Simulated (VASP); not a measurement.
# CsPbBr3: phonons from a supercell

How does the lattice of CsPbBr3 vibrate? The start is a cell from a database of measured crystal structures.

Method: LDA; plane waves and PAW (Pb, Cs_sv, Br), in VASP 6.6.1.

Report form: the programs' logs are mostly left out.

## (1) The structure

It takes space group Pm-3m (No. 221, cubic). Conventional cell: a = 5.870 Å, b = 5.870 Å, c = 5.870 Å, α = 90.00°, β = 90.00°, γ = 90.00°. Nearest to Pb lie 6 Br at 2.94 Å. Nearest to Cs lie 12 Br at 4.15 Å. Nearest to Br lie 2 Pb at 2.94 Å and 4 Cs at 4.15 Å. Farther neighbours and most contacts between anions are not listed.

## (2) Relax the host

Cell and atoms are relaxed first, so that later runs start from this functional's own cell.

Input file INCAR:

```
SYSTEM = CsPbBr3
PREC = Accurate
ENCUT = 350
EDIFF = 1E-06
NELM = 120
ISMEAR = 0
SIGMA = 0.05
LREAL = .FALSE.
ALGO = Normal
GGA = CA
NBANDS = 23
LORBIT = 11
LWAVE = .FALSE.
LCHARG = .FALSE.
KPAR = 2
NCORE = 2
LASPH = .TRUE.
IBRION = 2
NSW = 40
ISIF = 3
EDIFFG = -0.02
POTIM = 0.4
```

Input file POSCAR:

```
CsPbBr3
1.0
    5.8700000000      0.0000000000      0.0000000000
    0.0000000000      5.8700000000      0.0000000000
    0.0000000000      0.0000000000      5.8700000000
Pb Cs Br
1 1 3
Direct
    0.5000000000      0.5000000000      0.5000000000
    0.0000000000      0.0000000000      0.0000000000
    0.5000000000      0.5000000000      0.0000000000
    0.5000000000      0.0000000000      0.5000000000
    0.0000000000      0.5000000000      0.5000000000
```

Input file KPOINTS:

```
Automatic mesh
0
Gamma
3 3 3
0 0 0
```

Potentials, in the order of the species: Pb, Cs_sv and Br (LDA family, release 64).

Launch:

```
$ mpirun -np 4 vasp_std
```

Elapsed: 11 s, on 4 MPI ranks of AMD EPYC 7R43, shared host; peak memory 0.57 GiB.

The gap is read on the k-mesh alone, so it is an upper bound where the band edges lie off the mesh. The data set Pb keeps the semicore shell frozen, which is cheaper and a little less accurate. The run keeps the 48 symmetry operations of its start, so it cannot find a distortion of lower symmetry.

The steps of the relaxation:

```csv
step,energy less that of the first step (eV),largest force (eV/Å),pressure (GPa),volume (Å³)
1,0.0000,0.0000,-1.56,202.26
2,-0.0619,0.0000,-0.57,193.18
3,-0.0698,0.0000,-0.06,189.30
```

```csv
"conventional cell, symmetrised",before,after,change
a (Å),5.870,5.742,-2.2 %
b (Å),5.870,5.742,-2.2 %
c (Å),5.870,5.742,-2.2 %
volume (Å³/atom),40.45,37.86,-6.4 %
```

Final coordinates:

```xyz
5
Lattice="5.7418 0.0000 0.0000 0.0000 5.7418 0.0000 0.0000 0.0000 5.7418" Properties=species:S:1:pos:R:3 pbc="T T T"
Pb    2.8709    2.8709    2.8709
Cs    0.0000    0.0000    0.0000
Br    2.8709    2.8709    0.0000
Br    2.8709    0.0000    2.8709
Br    0.0000    2.8709    2.8709
```

A gap read on the k-mesh alone can miss the band edges.

This step gave:

```
electronic cycles              : 35
electrons                      : 34
free energy (TOTEN)            : -18.09 eV
Fermi energy                   : 0.3342 eV
pressure                       : -0.06362 GPa
metallic                       : no
gap on the k-mesh              : 3.847 eV
least direct gap on the k-mesh : 3.905 eV
```

The run ended after 3 ionic steps, 0.070 eV below its first step, once forces and stress met EDIFFG = -0.02.

## (3) Relax the host again, on a new basis

The volume changed by more than 5 %, so the plane waves of the start no longer fit; a second relaxation removes that error.

INCAR: that of step 2 with these lines changed.

```diff
@@ -14,7 +14,6 @@
 LCHARG = .FALSE.
-KPAR = 2
-NCORE = 2
+KPAR = 4
 LASPH = .TRUE.
 IBRION = 2
-NSW = 40
+NSW = 30
 ISIF = 3
```

POSCAR: that of step 2 with these lines changed.

```diff
@@ -2,5 +2,5 @@
 1.0
-    5.8700000000      0.0000000000      0.0000000000
-    0.0000000000      5.8700000000      0.0000000000
-    0.0000000000      0.0000000000      5.8700000000
+    5.7418346879      0.0000000000      0.0000000000
+    0.0000000000      5.7418346879      0.0000000000
+    0.0000000000      0.0000000000      5.7418346879
 Pb Cs Br
```

Input file KPOINTS:

```
Automatic mesh
0
Gamma
4 4 4
0 0 0
```

Launch:

```
$ mpirun -np 4 vasp_std
```

Elapsed: 20 s, on 4 MPI ranks; peak memory 0.66 GiB; 75 s of CPU time.

Step by step:

| step | energy less that of the first step (eV) | largest force (eV/Å) | pressure (GPa) | volume (Å³) |
| --- | --- | --- | --- | --- |
| 1 | 0.0000 | 0.0000 | 0.51 | 189.30 |
| 2 | -0.0053 | 0.0000 | 0.08 | 191.98 |
| 3 | -0.0055 | 0.0000 | 0.06 | 192.41 |

```
conventional cell, symmetrised  before  after  change
                         a (Å)   5.742  5.773  +0.5 %
                         b (Å)   5.742  5.773  +0.5 %
                         c (Å)   5.742  5.773  +0.5 %
              volume (Å³/atom)   37.86  38.48  +1.6 %
```

Final coordinates:

```cif
data_structure
_symmetry_space_group_name_H-M 'P 1'
_symmetry_Int_Tables_number 1
_cell_length_a 5.7731
_cell_length_b 5.7731
_cell_length_c 5.7731
_cell_angle_alpha 90.000
_cell_angle_beta 90.000
_cell_angle_gamma 90.000
_cell_volume 192.41
loop_
_atom_site_label
_atom_site_type_symbol
_atom_site_fract_x
_atom_site_fract_y
_atom_site_fract_z
_atom_site_occupancy
Pb1 Pb 0.50000 0.50000 0.50000 1
Cs2 Cs 0.00000 0.00000 0.00000 1
Br3 Br 0.50000 0.50000 0.00000 1
Br4 Br 0.50000 0.00000 0.50000 1
Br5 Br 0.00000 0.50000 0.50000 1
```

Numbers from this step:

| Property | Result |
| --- | --- |
| electronic cycles | 26 |
| free energy (TOTEN) | -17.88 eV |
| Fermi energy | 1.642 eV |
| pressure | 0.05618 GPa |
| gap on the k-mesh | 1.123 eV |
| least direct gap on the k-mesh | 1.123 eV |

The run ended after 3 ionic steps, 0.005 eV below its first step, once forces and stress met EDIFFG = -0.02.

## (4) Tight relaxation

Force constants are second derivatives, so residual forces and stress must first be far smaller than in an ordinary relaxation. Mesh or cutoff differ from the step before, as the input shows, which can move the cell too.

Input file INCAR:

```
SYSTEM = CsPbBr3
PREC = Accurate
ENCUT = 350
EDIFF = 1E-08
NELM = 120
ISMEAR = 0
SIGMA = 0.05
LREAL = .FALSE.
ALGO = Fast
GGA = CA
NBANDS = 23
LORBIT = 11
LWAVE = .FALSE.
LCHARG = .FALSE.
KPAR = 4
LASPH = .TRUE.
IBRION = 1
NSW = 30
ISIF = 3
EDIFFG = -0.002
POTIM = 0.4
```

POSCAR: that of step 3 with these lines changed.

```diff
@@ -2,5 +2,5 @@
 1.0
-    5.7418346879      0.0000000000      0.0000000000
-    0.0000000000      5.7418346879      0.0000000000
-    0.0000000000      0.0000000000      5.7418346879
+    5.7730683798      0.0000000000      0.0000000000
+    0.0000000000      5.7730683798      0.0000000000
+    0.0000000000      0.0000000000      5.7730683798
 Pb Cs Br
```

Input file KPOINTS:

```
Automatic mesh
0
Gamma
5 5 5
0 0 0
```

Launch:

```
$ mpirun -np 4 vasp_std
```

Wall time 28 s (4 MPI ranks); peak memory 0.64 GiB; 1.8 min of CPU time.

Step by step:

| step | energy less that of the first step (eV) | largest force (eV/Å) | pressure (GPa) | volume (Å³) |
| --- | --- | --- | --- | --- |
| 1 | 0.0000 | 0.0000 | -0.17 | 192.41 |
| 2 | -0.0006 | 0.0000 | -0.05 | 191.50 |
| 3 | -0.0007 | 0.0000 | 0.00 | 191.17 |

```
conventional cell, symmetrised  before  after  change
                         a (Å)   5.773  5.761  -0.2 %
                         b (Å)   5.773  5.761  -0.2 %
                         c (Å)   5.773  5.761  -0.2 %
              volume (Å³/atom)   38.48  38.23  -0.6 %
```

The relaxed structure:

```xyz
5
Lattice="5.7606 0.0000 0.0000 0.0000 5.7606 0.0000 0.0000 0.0000 5.7606" Properties=species:S:1:pos:R:3 pbc="T T T"
Pb    2.8803    2.8803    2.8803
Cs    0.0000    0.0000    0.0000
Br    2.8803    2.8803    0.0000
Br    2.8803    0.0000    2.8803
Br    0.0000    2.8803    2.8803
```

This step gave:

```
electronic cycles              : 39
free energy (TOTEN)            : -17.94 eV
Fermi energy                   : 0.9603 eV
pressure                       : -8.33e-4 GPa
gap on the k-mesh              : 2.426 eV
least direct gap on the k-mesh : 2.426 eV
```

The run ended after 3 ionic steps, 0.001 eV below its first step, once forces and stress met EDIFFG = -0.002.

## (5) Born charges and dielectric tensor

In a polar insulator long-range dipole fields split longitudinal from transverse optical modes; these two tensors supply that term.

Input file INCAR:

```
SYSTEM = CsPbBr3
PREC = Accurate
ENCUT = 350
EDIFF = 1E-08
NELM = 120
ISMEAR = 0
SIGMA = 0.05
LREAL = .FALSE.
ALGO = Normal
GGA = CA
NBANDS = 23
LWAVE = .FALSE.
LCHARG = .FALSE.
KPAR = 4
LASPH = .TRUE.
LEPSILON = .TRUE.
```

POSCAR: that of step 4 with these lines changed.

```diff
@@ -2,5 +2,5 @@
 1.0
-    5.7730683798      0.0000000000      0.0000000000
-    0.0000000000      5.7730683798      0.0000000000
-    0.0000000000      0.0000000000      5.7730683798
+    5.7606413540      0.0000000000      0.0000000000
+    0.0000000000      5.7606413540      0.0000000000
+    0.0000000000      0.0000000000      5.7606413540
 Pb Cs Br
```

KPOINTS is that of step 4.

Launch:

```
$ mpirun -np 4 vasp_std
```

It took 2 min on 4 MPI ranks; peak memory 1 GiB.

Energies printed during the response cycles are not total energies of the cell. The dielectric response converges more slowly with the mesh than energies do, so tensor and charges may still move on a finer one.

This step gave:

```
Fermi energy : 0.9602 eV
pressure     : -0.001144 GPa
```

Electronic dielectric tensor with local fields:

```
4.45 0.00 0.00
0.00 4.45 0.00
0.00 0.00 4.45
```

Born effective charge (e), principal values of the symmetric part by kind of site:

```
atom  atoms with these values    low  middle   high   mean
 Pb1                        1   4.37    4.37   4.37   4.37
 Cs2                        1   1.23    1.23   1.23   1.23
 Br3                        3  -3.74   -0.93  -0.93  -1.87
```

In full for Br3:

```
-0.93  0.00  0.00
 0.00 -0.93  0.00
 0.00  0.00 -3.74
```

## (6) Force constants in the supercell

System of this step: CsPbBr3. It takes space group Pm-3m (No. 221, cubic). Conventional cell: a = 5.761 Å, b = 5.761 Å, c = 5.761 Å, α = 90.00°, β = 90.00°, γ = 90.00°. Pb has 6 Br at 2.88 Å nearest. Nearest to Cs lie 12 Br at 4.07 Å. Nearest to Br lie 2 Pb at 2.88 Å and 4 Cs at 4.07 Å. Farther neighbours and most contacts between anions are not listed.

Each independent atom is moved by 0.015 Å both ways; the forces give the force constants out to half the supercell.

Input file INCAR:

```
SYSTEM = CsPbBr3
PREC = Accurate
ENCUT = 350
EDIFF = 1E-07
NELM = 120
ISMEAR = 0
SIGMA = 0.05
LREAL = Auto
ALGO = Fast
GGA = CA
NBANDS = 164
LWAVE = .FALSE.
LCHARG = .FALSE.
KPAR = 4
LASPH = .TRUE.
IBRION = 6
NSW = 1
NFREE = 2
POTIM = 0.015
ISIF = 0
ADDGRID = .TRUE.
```

Input file POSCAR:

```
CsPbBr3
1.0
   11.5212827080      0.0000000000      0.0000000000
    0.0000000000     11.5212827080      0.0000000000
    0.0000000000      0.0000000000     11.5212827080
Pb Cs Br
8 8 24
Direct
    0.2500000000      0.2500000000      0.2500000000
    0.2500000000      0.2500000000      0.7500000000
    0.2500000000      0.7500000000      0.2500000000
    0.2500000000      0.7500000000      0.7500000000
    0.7500000000      0.2500000000      0.2500000000
    0.7500000000      0.2500000000      0.7500000000
    0.7500000000      0.7500000000      0.2500000000
    0.7500000000      0.7500000000      0.7500000000
    0.0000000000      0.0000000000      0.0000000000
    0.0000000000      0.0000000000      0.5000000000
    0.0000000000      0.5000000000      0.0000000000
    0.0000000000      0.5000000000      0.5000000000
    0.5000000000      0.0000000000      0.0000000000
    0.5000000000      0.0000000000      0.5000000000
    0.5000000000      0.5000000000      0.0000000000
    0.5000000000      0.5000000000      0.5000000000
    0.2500000000      0.2500000000      0.0000000000
    0.2500000000      0.2500000000      0.5000000000
    0.2500000000      0.7500000000      0.0000000000
    0.2500000000      0.7500000000      0.5000000000
    0.7500000000      0.2500000000      0.0000000000
    0.7500000000      0.2500000000      0.5000000000
    0.7500000000      0.7500000000      0.0000000000
    0.7500000000      0.7500000000      0.5000000000
    0.2500000000      0.0000000000      0.2500000000
    0.2500000000      0.0000000000      0.7500000000
    0.2500000000      0.5000000000      0.2500000000
    0.2500000000      0.5000000000      0.7500000000
    0.7500000000      0.0000000000      0.2500000000
    0.7500000000      0.0000000000      0.7500000000
    0.7500000000      0.5000000000      0.2500000000
    0.7500000000      0.5000000000      0.7500000000
    0.0000000000      0.2500000000      0.2500000000
    0.0000000000      0.2500000000      0.7500000000
    0.0000000000      0.7500000000      0.2500000000
    0.0000000000      0.7500000000      0.7500000000
    0.5000000000      0.2500000000      0.2500000000
    0.5000000000      0.2500000000      0.7500000000
    0.5000000000      0.7500000000      0.2500000000
    0.5000000000      0.7500000000      0.7500000000
```

Input file KPOINTS:

```
Automatic mesh
0
Gamma
2 2 2
0 0 0
```

Launch:

```
$ mpirun -np 4 vasp_std
```

Wall time 40 min (4 MPI ranks); peak memory 7 GiB.

The last energy, forces, stress and levels in OUTCAR belong to the last displaced cell, not to the cell of POSCAR.

Numbers from this step:

```yaml
electrons: 272
lowest_frequency: -42.54 cm⁻¹
highest_frequency: 183.9 cm⁻¹
dynamically_stable: no
```

With the long-range dipole term. Phonon branches along the path, in cm⁻¹:

| point | branch 1 | branch 2 | branch 3 | branch 4 | branch 12 | branch 13 | branch 14 | branch 15 |
| --- | --- | --- | --- | --- | --- | --- | --- | --- |
| Γ | -31 | -31 | -30 | -30 | 23 | 123 | 123 | 177 |
| 0.53 of the way | -29 | -29 | -26 | -26 | 76 | 123 | 123 | 176 |
| X | -28 | -28 | -22 | -22 | 102 | 123 | 123 | 175 |
| 0.53 of the way | -38 | -28 | -27 | -21 | 101 | 123 | 147 | 177 |
| M | -42 | -30 | -30 | -13 | 102 | 123 | 162 | 180 |
| 0.53 of the way | -35 | -29 | -25 | -24 | 70 | 123 | 137 | 174 |
| Γ | -31 | -31 | -30 | -30 | 23 | 123 | 123 | 177 |
| 0.53 of the way | -36 | -36 | -35 | -18 | 78 | 142 | 142 | 173 |
| R | -43 | -43 | -43 | -19 | 102 | 161 | 161 | 184 |
| 0.53 of the way | -37 | -36 | -33 | -18 | 102 | 139 | 146 | 177 |
| X | -28 | -28 | -22 | -22 | 102 | 123 | 123 | 175 |
| jump to M | -42 | -30 | -30 | -13 | 102 | 123 | 162 | 180 |
| 0.47 of the way | -42 | -37 | -37 | -18 | 102 | 142 | 161 | 181 |
| R | -43 | -43 | -43 | -19 | 102 | 161 | 161 | 184 |

The phonon density of states has structure finer than the step of the table below, so its rows give means over 10 cm⁻¹, whole bins alone (the curve runs from -68.9 to 210 cm⁻¹). Peaks (cm⁻¹: height): -30.2: 0.239, -18.2: 0.217, 28.5: 0.194, 83.2: 0.0674, 100.5: 0.0806, 124.5: 0.0894, 176.6: 0.116.

Phonon density of states against frequency; means over each step:

```
frequency (cm⁻¹)  phonon density of states (states/cm⁻¹/cell)
             -60                                            0
             -50                                      0.00328
             -40                                        0.101
             -30                                        0.206
             -20                                        0.179
             -10                                       0.0416
               0                                       0.0135
              10                                       0.0593
              20                                       0.0880
              30                                        0.171
              40                                        0.106
              50                                       0.0325
              60                                       0.0213
              70                                       0.0289
              80                                       0.0392
              90                                       0.0386
             100                                       0.0681
             110                                      0.00395
             120                                       0.0364
             130                                       0.0659
             140                                       0.0401
             150                                       0.0345
             160                                       0.0226
             170                                       0.0365
             180                                       0.0630
             190                                       9.3e-4
             200                                            0
```

## (7) Modes at the zone centre

System of this step: CsPbBr3. It takes space group Pm-3m (No. 221, cubic). Conventional cell: a = 5.761 Å, b = 5.761 Å, c = 5.761 Å, α = 90.00°, β = 90.00°, γ = 90.00°. Pb has 6 Br at 2.88 Å nearest. Cs has 12 Br at 4.07 Å nearest. Nearest to Br lie 2 Pb at 2.88 Å and 4 Cs at 4.07 Å. Farther neighbours and most contacts between anions are not listed.

INCAR: that of step 6 with these lines changed.

```diff
@@ -10,6 +10,5 @@
 GGA = CA
-NBANDS = 164
+NBANDS = 23
 LWAVE = .FALSE.
 LCHARG = .FALSE.
-KPAR = 4
 LASPH = .TRUE.
```

Input file POSCAR:

```
CsPbBr3
1.0
    5.7606413540      0.0000000000      0.0000000000
    0.0000000000      5.7606413540      0.0000000000
    0.0000000000      0.0000000000      5.7606413540
Pb Cs Br
1 1 3
Direct
    0.5000000000      0.5000000000      0.5000000000
    0.0000000000      0.0000000000      0.0000000000
    0.5000000000      0.5000000000      0.0000000000
    0.5000000000      0.0000000000      0.5000000000
    0.0000000000      0.5000000000      0.5000000000
```

Input file KPOINTS:

```
Automatic mesh
0
Gamma
4 4 4
0 0 0
```

Launch:

```
$ mpirun -np 4 vasp_std
```

The job ended after 80 s (4 MPI ranks; peak memory 0.84 GiB; 5.2 min of CPU time).

Numbers from this step:

```yaml
electrons: 34
```

Transverse limit, no LO-TO splitting. The modes at Γ (shares of kinetic energy by element, %) (negative means imaginary):

| mode | frequency (cm⁻¹) | symmetry | Pb % | Cs % | Br % |
| --- | --- | --- | --- | --- | --- |
| 1 | -28.1 | T1u | 8 | 38 | 54 |
| 2 | -28.1 | T1u | 8 | 38 | 54 |
| 3 | -28.1 | T1u | 8 | 38 | 54 |
| 4 | -21.0 | T2u | 0 | 0 | 100 |
| 5 | -21.0 | T2u | 0 | 0 | 100 |
| 6 | -21.0 | T2u | 0 | 0 | 100 |
| 7 | -3.4 | acoustic | 51 | 4 | 45 |
| 8 | -3.4 | acoustic | 51 | 4 | 45 |
| 9 | -3.4 | acoustic | 51 | 4 | 45 |
| 10 | 17.4 | T1u | 18 | 58 | 24 |
| 11 | 17.4 | T1u | 18 | 58 | 24 |
| 12 | 17.4 | T1u | 18 | 58 | 24 |
| 13 | 122.4 | T1u | 23 | 0 | 77 |
| 14 | 122.4 | T1u | 23 | 0 | 77 |
| 15 | 122.4 | T1u | 23 | 0 | 77 |

Displacements in mode 3 (-28.1 cm⁻¹), the largest set to 1:
```
Pb1  0.03  0.02  0.35
Cs2  0.08  0.06  0.93
Br3 -0.09 -0.07  0.25
Br4 -0.09  0.02 -1.00
Br5  0.02 -0.07 -1.00
```

Displacements in mode 14 (122.4 cm⁻¹), the largest set to 1:
```
Pb1  0.00  0.00  0.34
Cs2  0.00  0.00  0.01
Br3  0.00  0.00 -1.00
Br4  0.00  0.00  0.04
Br5  0.00  0.00  0.04
```

The highest mode in this list at Γ, 122.4 cm⁻¹, is mostly motion of Br (77 % of the kinetic energy). 6 modes are imaginary, down to 28.1i cm⁻¹: the energy falls along them.

## (8) Modes at the zone centre, bad settings

INCAR: that of step 7 with these lines changed.

```diff
@@ -2,3 +2,3 @@
 PREC = Accurate
-ENCUT = 350
+ENCUT = 175
 EDIFF = 1E-07
```

POSCAR is that of step 7.

KPOINTS is that of step 7.

Launch:

```
$ mpirun -np 4 vasp_std
```

The job ended after 43 s (4 MPI ranks; peak memory 0.58 GiB).

The fault in the input: cutoff far too low. The run ended without an error.

## (9) Results

- highest frequency: 184 cm⁻¹
- lowest frequency: -42.5 cm⁻¹

What this shows: The spectrum reaches 184 cm⁻¹, and its lowest point lies at -43 cm⁻¹. Imaginary modes (printed as negative) make the structure unstable in the harmonic picture at these settings. Where their wave vectors fit the supercell they are computed directly; elsewhere they may come from the interpolation. Frequencies between the wave vectors that fit the supercell are interpolated.

## Rerun: too coarse a k mesh for the dielectric tensor

The dielectric tensor of the dielectric run in step 5 comes from a 5×5×5 mesh. It converges far more slowly with the k mesh than the energy does, because the transitions with the least energy weigh most and often lie in a small part of the zone. VASP doesn't warn of that, so only denser meshes can show it.

The rerun has a denser mesh.

KPOINTS:

```
Automatic mesh
0
Gamma
20 20 20
0 0 0
```

VASP rounds the bands to 24 for these ranks. The runs of the test:

| run | k mesh | ε∞ xx | Born charge xx of the first Pb (e) | Born charge xx of the first Cs (e) | Born charge zz of the first Br (e) | wall time |
| --- | --- | --- | --- | --- | --- | --- |
| first run | 5×5×5 | 4.445 | 4.371 | 1.229 | -3.742 | 2 min |
| the same again | 5×5×5 | 4.445 | 4.371 | 1.229 | -3.742 | 57 s |
| test | 8×8×8 | 5.717 | 4.435 | 1.354 | -4.467 | 2.7 min |
| test | 10×10×10 | 5.525 | 4.437 | 1.342 | -4.390 | 4.3 min |
| test | 15×15×15 | 5.400 | 4.440 | 1.337 | -4.355 | 8.6 min |
| rerun | 20×20×20 | 5.412 | 4.440 | 1.338 | -4.357 | 20 min |

The last step of the series changes these results by at most 0.013 in ε∞ and 0.003 e, which is about how well the rerun is converged in this setting. The first run was on 4 MPI ranks of AMD EPYC 7R43 (Zen 3), shared host. The new runs used another build of VASP 6.6.1, on 8 MPI ranks of AMD EPYC (Zen 4) in a virtual machine, shared host.

ε∞ xx goes from 4.445 to 5.412 (+21.7 %), the Born charge xx of the first Cs goes from 1.229 to 1.338 e (+8.8 %) and the Born charge zz of the first Br goes from -3.742 to -4.357 e (+16.4 %). These values supersede the first ones. Other numbers and conclusions above still rest on the first settings, and may be off too.

[Lines on the potential files, build, host, timing and source positions are cut from VASP's logs without a mark.]

[Logs are printed without paths, hosts, clocks, repeated set-up lines and the standing remarks that a program may print on its own settings, such as how far it seeks lower states.]

[Hosts, paths, dates, database ids (printed as entryN), source tags and the programs' standing remarks are cut or masked in the printed files.]

[Runs that stopped without an error message from VASP are left out.]
